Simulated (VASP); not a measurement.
Crystal: TaN.

```
Ta N
1.0
     0.00000    2.21132    2.21132
     2.21132    0.00000    2.21132
     2.21132    2.21132    0.00000
Ta N
1 1
Direct
  0.50000 0.50000 0.50000
  0.00000 0.00000 0.00000
```

The cell comes from a database or a generator and needn't be the stable form of this composition.

```yaml
Program: VASP 6.6.1
Task: relaxation of cell and atoms
Functional: LDA
Potentials_or_basis: VASP PAW LDA potentials, recommended
Cutoff: 350 eV
k_mesh: 6 × 6 × 6
Occupations: gaussian, width 0.02 eV
Spin: no spin polarisation
```

At the start: pressure -24.3 GPa; volume 10.81 Å³/atom.

Problem. Where does the relaxation end?

Solution. After 7 steps the energy has fallen by 53.1 meV/atom and the volume is 10.15 Å³/atom (-6.1 %); space group Fm-3m (No. 225).

Step by step:
```tsv
step	energy change (eV)	largest force (eV/Å)	pressure (GPa)	volume (Å³)
1	0.0000	0.0000	-24.31	21.63
2	0.9485	0.0000	115.71	16.89
3	-0.1056	0.0000	-2.00	20.39
4	-0.1062	0.0000	-0.40	20.32
5	-0.1062	0.0000	0.15	20.29
6	-0.1062	0.0000	-0.32	20.31
7	-0.1062	0.0000	-0.01	20.30
```

Final structure:
```xyz
2
Lattice="0.0000 2.1650 2.1650 2.1650 0.0000 2.1650 2.1650 2.1650 0.0000" Properties=species:S:1:pos:R:3 pbc="T T T"
Ta    2.1650    2.1650    2.1650
N     0.0000    0.0000    0.0000
```

Caveat: the k mesh is coarse (spacing up to 0.41 Å⁻¹), so the values aren't converged.

Timing: the LDA cell relaxation behind this (2 atoms in its input) needed 14 s of wall time on one MPI rank of Intel Xeon Platinum 8259CL (Skylake/Cascade Lake). Command: `mpirun -np 1 vasp_std > vasp.out`. The host was shared with other jobs, which can slow a run.

Refining the calculation:

A setting needs another look in the VASP run above. ENCUT = 350 eV lies below the default cutoff (ENMAX) of the N potential. An incomplete basis shows most in the stress, where it acts as a false pressure (Pulay stress), and so also in a relaxed cell. The usual choice for stresses is about 1.3 times the largest ENMAX.

So the calculation was run again with this line in the INCAR, all else as before:

```
ENCUT = 520
```

|  | first run | second run |
| --- | --- | --- |
| relaxed volume per atom (Å³) | 10.15 | 10.35 |
| relaxed length of the first cell vector (Å) | 3.062 | 3.082 |

With the change the relaxed volume per atom grows by 0.20 Å³ (2.0 %). As far as this setting goes, the second run's values are the better ones. The other settings and the input cell are as before, and weren't tested.

Both runs used VASP 6.6.1, the later one in a build with local bug fixes that don't change this comparison. The second took 13 s on one core of an Intel Xeon 6975P-C, on a shared host.
